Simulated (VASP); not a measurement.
Runs of VASP 6.6.1 on MgO. The structure is that of space group P6_3mc (No. 186), or close to it. The cells are those of the table. 

| level | potentials or basis | cell | cutoff (eV) | second run | gap on the mesh (eV) | pressure (GPa) | largest force (eV/Å) |
| --- | --- | --- | --- | --- | --- | --- | --- |
| PBE | VASP PAW PBE potentials, release 64 (Mg, O) | a = 3.308, b = 3.308, c = 4.983 Å, angles 90.0, 90.0, 120.0°, 4 atoms | 520 | - | 3.46 | 3.0 | 0.01 |
| PBEsol | VASP PAW PBE potentials, release 64 (Mg, O) | a = 3.351, b = 3.351, c = 5.048 Å, angles 90.0, 90.0, 120.0°, 4 atoms | 520 | - | 3.14 | -4.4 | (c) |
| LDA | VASP PAW LDA potentials, release 64 (Mg_sv, O) | a = 3.286, b = 3.286, c = 4.949 Å, angles 90.0, 90.0, 120.0°, 4 atoms | 600 | valence_matched | 3.48 | (b) | 0.01 |
| PBEsol | VASP PAW PBE potentials, release 64 (Mg, O) | a = 3.308, b = 3.308, c = 4.983 Å, angles 90.0, 90.0, 120.0°, 4 atoms | 520 | - | 3.34 | 0.1 | 0.01 |
| LDA | VASP PAW LDA potentials, release 64 (Mg, O) | a = 3.373, b = 3.373, c = 5.081 Å, angles 90.0, 90.0, 120.0°, 4 atoms | 520 | - | 3.05 | -11.3 | (a) |
| LDA | VASP PAW LDA potentials, release 64 (Mg, O) | a = 3.330, b = 3.330, c = 5.016 Å, angles 90.0, 90.0, 120.0°, 4 atoms | 520 | - | 3.25 | -7.6 | 0.07 |
| r2SCAN | VASP PAW PBE potentials, release 64 (Mg, O) | a = 3.308, b = 3.308, c = 4.983 Å, angles 90.0, 90.0, 120.0°, 4 atoms | 520 | - | 4.13 | -1.1 | (d) |

Alike in all rows: task single point; no spin polarisation; k mesh 9 × 9 × 6; smearing fermi-dirac 0.05 eV.

**Question.** Fill in the values left out.

**Answer.** (a) 0.10; (b) -1.6; (c) 0.04; (d) 0.03.

Caveats: the PAW data sets were made with another functional, which shifts forces and pressure a little (some runs); the cutoff is under 1.25 times the usual one of these potentials, so pressure, stress and relaxed cells hold a basis-set (Pulay) error (some runs).

A k mesh can miss the band edges.

The runs don't all hold the same shells in valence.

Follow-up:

There is a fault in the input of one of the VASP runs behind these results (MgO, LDA, 9×9×6 mesh, Mg_sv). ENCUT = 600 eV leaves little margin over the default cutoff (ENMAX) of the Mg_sv potential. An incomplete basis shows most in the stress, where it acts as a false pressure (Pulay stress), and so also in a relaxed cell. The usual choice for stresses is about 1.3 times the largest ENMAX.

The run was repeated with this line in the INCAR, and nothing else changed:

```
ENCUT = 650
```

|  | first run | second run |
| --- | --- | --- |
| pressure (GPa) | -1.59 | -1.91 |
| gap on the k mesh (eV) | 3.48 | 3.48 |

With the change the pressure falls by 0.32 GPa. As far as this setting goes, the second run's values are the better ones. The other settings and the input cell are as before, and weren't tested.

Both runs used VASP 6.6.1, the later one in a build with local bug fixes that don't change this comparison. The second took 25 s on one core of an Intel Xeon 6975P-C, on a shared host.

Launch command of the runs:

```sh
mpirun -np 1 vasp_std > vasp.out
```
